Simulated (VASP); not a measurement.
Here is a VASP 6.6.1 calculation.

Contents of INCAR:

```
ALGO     = Fast           # electronic algorithm
EDIFF    = 1E-4           # SCF threshold, eV
EDIFFG   = -0.08          # ionic threshold
ENCUT    = 520            # plane-wave cutoff, eV
GGA      = PE             # functional
IBRION   = 2              # ionic algorithm
ISIF     = 3              # what is computed and relaxed
ISMEAR   = 0              # smearing method
KPAR     = 2            
LASPH    = True           # aspherical terms in the spheres
LCHARG   = False          # write CHGCAR
LREAL    = False          # projectors in reciprocal space
LWAVE    = False          # write WAVECAR
NELM     = 60             # most SCF steps
NSW      = 24             # ionic steps
PREC     = Normal         # precision mode
SIGMA    = 0.15           # smearing width, eV
```

File KPOINTS:

```
k-points
0
Gamma
  5 5 5
```

File POSCAR:

```
SiB
1.0
    2.3475930200      1.3553834600      3.7915783600
   -2.3475930200      1.3553834600      3.7915783600
    0.0000000000     -2.7107669200      3.7915783600
Si B
3 3
Direct
    0.0000000000      0.0000000000      0.0000000000
    0.6194351300      0.6194351300      0.6194351300
    0.3805648700      0.3805648700      0.3805648700
    0.5000000000      0.0000000000      0.0000000000
    0.0000000000      0.0000000000      0.5000000000
    0.0000000000      0.5000000000      0.0000000000
```

Potentials or basis: VASP PAW PBE potentials, release 64 (Si, B).

Launch:

```console
$ cat potpaw_PBE.64/Si/POTCAR potpaw_PBE.64/B/POTCAR > POTCAR
$ mpirun -np 2 vasp_std > vasp.out
```

Question: Predict the relaxed cell.

Answer: a = 4.343 Å, b = 4.343 Å, c = 4.343 Å, α = 60.39°, β = 60.39°, γ = 60.39°.

Question: Predict the relaxed volume.

Answer: 9.74 Å³/atom.

Question: Predict the space group after relaxing (to 0.05 Å).

Answer: R-3m (No. 166).

Final structure:
```xyz
6
Lattice="2.1846 1.2613 3.5359 -2.1846 1.2613 3.5359 0.0000 -2.5225 3.5359" Properties=species:S:1:pos:R:3 pbc="T T T"
Si    0.0000    0.0000    0.0000
Si    0.0000    0.0000    6.5834
Si    0.0000    0.0000    4.0244
B     1.0923    0.6306    1.7680
B     0.0000   -1.2613    1.7680
B    -1.0923   -1.8919    5.3039
```

Caveat: the volume moved by over 15 % at a fixed basis, so the end points are rough.

Time and hardware: the PBE cell relaxation behind this (6 atoms in its input) needed 10 s on 2 MPI ranks of Intel Xeon 6975P-C (Granite Rapids). The host was shared, so the time is rough.

Refining the calculation:

The output of the VASP run above holds a warning:

```
Your highest band is occupied at some k-points! Unless you are
performing a calculation for an insulator or semiconductor, without
unoccupied bands, you have included TOO FEW BANDS!! Please increase
the parameter NBANDS in file INCAR to ensure that the highest band
is unoccupied at all k-points. It is always recommended to include
a few unoccupied bands to accelerate the convergence of
molecular-dynamics runs (even for insulators or semiconductors),
since the presence of unoccupied bands improves wavefunction
prediction and helps to suppress 'band-crossings'.
```

With 14 bands the highest one wasn't always empty. A run without an empty band can't tell whether further states should be occupied, and if they should, its results are off.

So the calculation was run again with this line in the INCAR, and nothing else changed:

```
NBANDS = 20
```

The warning no longer appears.

|  | first run | second run |
| --- | --- | --- |
| relaxed volume per atom (Å³) | 9.74 | 9.78 |
| relaxed length of the first cell vector (Å) | 4.343 | 4.350 |

Here the values hardly move, which could only be known by checking.

Both runs used VASP 6.6.1, the later one in a build with local bug fixes. The second took 29 s on one core of an Intel Xeon Platinum 8375C, on a shared host.
